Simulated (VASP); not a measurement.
Crystal: Si5F.

```xyz
6
Lattice="2.8814 0.0000 0.0000 -1.4407 2.4954 0.0000 0.0000 0.0000 11.8365" Properties=species:S:1:pos:R:3 pbc="T T T"
Si    1.4407    0.8318    9.9244
Si    0.0000    1.6636    7.8839
Si    1.4407    0.8318    5.9183
Si    0.0000    1.6636    3.9526
Si    1.4407    0.8318    1.9121
F     0.0000    1.6636    0.0000
```

The cell was built from a structure type or drawn by symmetry, and may not be a known phase.

```yaml
Program: VASP 6.6.1
Task: relaxation of cell and atoms
Functional: PBE
Potentials_or_basis: VASP PAW PBE potentials, release 64 (Si, F)
Cutoff: 600 eV
k_mesh: 12 × 12 × 4
Occupations: gaussian, width 0.1 eV
Spin: no spin polarisation
```

At the start: pressure 0.3 GPa; volume 14.18 Å³/atom.

Task: How do energy, volume and symmetry change on relaxing?

Result: Over 43 steps the energy falls by 38.0 meV/atom and the volume is 13.57 Å³/atom (-4.4 %); space group P-6m2 (No. 187, to 0.1 Å) before and after.

The path:
| step | energy change (eV) | largest force (eV/Å) | pressure (GPa) | volume (Å³) |
| --- | --- | --- | --- | --- |
| 1 | 0.0000 | 0.0939 | 0.32 | 85.11 |
| 3 | -0.0275 | 0.2839 | -2.05 | 86.50 |
| 5 | -0.0366 | 0.3015 | -4.89 | 88.54 |
| 7 | -0.0406 | 0.3210 | -5.16 | 88.68 |
| 9 | -0.0504 | 0.3600 | -6.09 | 89.23 |
| 11 | -0.0798 | 0.2988 | -5.74 | 88.54 |
| 13 | -0.1433 | 0.2460 | -3.87 | 85.43 |
| 15 | -0.1727 | 0.2404 | -2.20 | 83.44 |
| 17 | -0.1894 | 0.2641 | -1.40 | 82.52 |
| 19 | -0.1968 | 0.2509 | 2.18 | 79.76 |
| 21 | -0.2137 | 0.1764 | 0.26 | 81.03 |
| 23 | -0.2188 | 0.0958 | -0.14 | 81.36 |
| 25 | -0.2202 | 0.0714 | -0.46 | 81.65 |
| 27 | -0.2215 | 0.0425 | 0.09 | 81.15 |
| 29 | -0.2224 | 0.0056 | -0.03 | 81.36 |
| 31 | -0.2226 | 0.0420 | -0.11 | 81.52 |
| 33 | -0.2232 | 0.0427 | -0.12 | 81.56 |
| 35 | -0.2256 | 0.0653 | -0.23 | 81.72 |
| 37 | -0.2262 | 0.0469 | -0.13 | 81.57 |
| 39 | -0.2264 | 0.0271 | 0.01 | 81.42 |
| 41 | -0.2279 | 0.0279 | -0.05 | 81.43 |
| 43 | -0.2280 | 0.0080 | -0.02 | 81.39 |

Final structure:
```
Si F
1.0
     2.66566    0.00000    0.00000
    -1.33283    2.30853    0.00000
     0.00000    0.00000   13.22614
Si F
5 1
Direct
  0.66667 0.33333 0.85272
  0.33333 0.66667 0.67516
  0.66667 0.33333 0.50000
  0.33333 0.66667 0.32484
  0.66667 0.33333 0.14728
  0.33333 0.66667 0.00000
```

Caveat: the highest band isn't always empty, so the run may have too few bands.

Run time: the PBE cell relaxation behind this (6 atoms in its input) took 33 min of wall time on one MPI rank of Intel Xeon Platinum 8259CL (Skylake/Cascade Lake). Launch command: `mpirun -np 1 vasp_std > vasp.out`. The host was shared with other jobs, which can slow a run.

A closer look at the VASP input:

There is a warning in the output of the VASP run above:

```
Your highest band is occupied at some k-points! Unless you are
performing a calculation for an insulator or semiconductor, without
unoccupied bands, you have included TOO FEW BANDS!! Please increase
the parameter NBANDS in file INCAR to ensure that the highest band
is unoccupied at all k-points. It is always recommended to include
a few unoccupied bands to accelerate the convergence of
molecular-dynamics runs (even for insulators or semiconductors),
since the presence of unoccupied bands improves wavefunction
prediction and helps to suppress 'band-crossings'.
```

With 17 bands the highest one wasn't always empty. A run without an empty band can't tell whether further states should be occupied, and if they should, its results are off.

The run was repeated with this line in the INCAR, and nothing else changed:

```
NBANDS = 24
```

The warning no longer appears.

|  | first run | second run |
| --- | --- | --- |
| energy per atom, σ → 0 (eV) | -4.7051 | -4.7094 |
| relaxed volume per atom (Å³) | 13.57 | 13.64 |
| relaxed length of the first cell vector (Å) | 2.666 | 2.666 |
| relaxed length of the third cell vector (Å) | 13.226 | 13.294 |

With the change the energy per atom falls by 0.0043 eV. As far as this setting goes, the second run's values are the better ones. But the second run ends far from its input cell, whose plane waves it kept, so it should be relaxed again from there. The other settings and the input cell are as before, and weren't tested. The table's cell vectors are those of the input file, which needn't be the axes named or drawn above.

Both runs used VASP 6.6.1, the later one in a build with local bug fixes that don't change this comparison. The second took 18 min on one core of an Intel Xeon 6975P-C, on a shared host.
